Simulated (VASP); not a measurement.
## Mg9O8 (a cell with a defect): single point with PBE

Crystal: Mg9O8 (a cell with a defect).

```
Mg O
1.0
     0.00000    4.02600    4.02600
     4.02600    0.00000    4.02600
     4.02600    4.02600    0.00000
Mg O
9 8
Cartesian
  0.0861 0.0472 -0.0462
  1.8975 2.2725 -0.0018
  1.9577 0.0487 2.0947
  4.0558 2.0704 1.9673
  0.2577 2.0867 1.9471
  1.8988 4.0339 1.7554
  1.9595 1.9365 3.9835
  3.8055 3.5298 4.5254
  3.3466 4.8593 3.1944
  2.1123 2.0582 1.9751
  4.0576 4.0652 1.7817
  4.0202 1.8701 3.9620
  6.2916 4.1051 3.9502
  1.9795 4.0146 4.0475
  4.0580 6.2696 3.9970
  4.0221 4.1007 6.1834
  6.1806 6.0279 6.0559
```

| Property | Result |
| --- | --- |
| Program | VASP 6.6.1 |
| Task | single point |
| Functional | PBE |
| Potentials or basis | VASP PAW PBE potentials, release 64 (Mg_sv, O) |
| Cutoff | 520 eV |
| k mesh | 2 × 2 × 2 |
| Occupations | gaussian, width 0.05 eV |
| Spin | no spin polarisation |

- Largest force: 0.336 eV/Å
- Band gap on the k mesh: 0.15 eV

Forces on the atoms (eV/Å):
```
Mg   0.042 -0.001  0.016
Mg  -0.002  0.008  0.036
Mg   0.044 -0.042 -0.044
Mg   0.019 -0.012  0.006
Mg  -0.030  0.007 -0.005
Mg  -0.010 -0.037 -0.008
Mg   0.039  0.044  0.042
Mg   0.274  0.144 -0.129
Mg  -0.249  0.136 -0.117
O    0.026 -0.027  0.029
O   -0.011 -0.034  0.010
O   -0.055 -0.037 -0.007
O    0.017  0.028 -0.023
O   -0.001 -0.089  0.080
O   -0.012 -0.019  0.020
O   -0.060 -0.004  0.029
O   -0.032 -0.065  0.064
```

Levels at points of the mesh, in eV from the valence-band top:
```
           k point  band 65  band 66  band 67  band 68  band 69  band 70  band 71  band 72  band 73  band 74
(0.00, 0.00, 0.00)    -7.57    -7.04    -6.94    -6.62    -1.91     0.15     0.41     0.86     1.09     1.32
(0.50, 0.00, 0.00)    -7.74    -7.56    -7.09    -6.86    -0.44     0.43     1.22     1.75     2.26     2.91
(0.00, 0.50, 0.00)    -7.76    -7.74    -7.21    -6.87    -0.40     0.31     1.57     1.83     1.85     2.55
(0.00, 0.00, 0.50)    -7.80    -7.78    -7.16    -6.81    -0.32     0.41     1.51     1.90     2.17     3.04
(0.50, 0.50, 0.50)    -7.73    -7.54    -7.10    -6.87    -0.44     0.43     1.23     1.75     2.27     2.91
(0.50, 0.50, 0.00)    -7.88    -7.85    -7.32    -6.93    -0.08     1.07     1.82     2.33     2.53     3.16
(0.00, 0.50, 0.50)    -7.89    -7.58    -7.45    -7.38     0.00     1.14     1.60     2.27     2.37     3.38
(0.50, 0.00, 0.50)    -7.89    -7.85    -7.32    -6.93    -0.08     1.08     1.82     2.31     2.55     3.17
```

Wall time 3 min on 1 thread of Intel(R) Xeon(R) Platinum 8259CL CPU @ 2.50GHz (Skylake/Cascade Lake), on a shared host, peak memory 0.27 GiB.

Caveat: the k points lie up to 0.68 Å⁻¹ apart.

Refining the calculation:

A setting needs another look in the VASP run above. ENCUT = 520 eV leaves little margin over the default cutoff (ENMAX) of the Mg_sv potential. An incomplete basis shows most in the stress, where it acts as a false pressure (Pulay stress), and so also in a relaxed cell. The usual choice for stresses is about 1.3 times the largest ENMAX.

The run was repeated with this line in the INCAR, and nothing else changed:

```
ENCUT = 650
```

|  | first run | second run |
| --- | --- | --- |
| pressure (GPa) | 88.29 | 89.89 |
| gap on the k mesh (eV) | 0.15 | 0.15 |
| largest force on an atom (eV/Å) | 0.336 | 0.332 |

With the change the pressure rises by 1.60 GPa. As far as this setting goes, the second run's values are the better ones. The other settings and the input cell are as before, and weren't tested.

Both runs used VASP 6.6.1, the later one in a build with local bug fixes that don't change this comparison. The second took 164 s on one core of an Intel Xeon 6975P-C, on a shared host.

Launch command:

```sh
cat potpaw_PBE.64/Mg_sv/POTCAR potpaw_PBE.64/O/POTCAR > POTCAR
mpirun -np 1 vasp_std > vasp.out
```
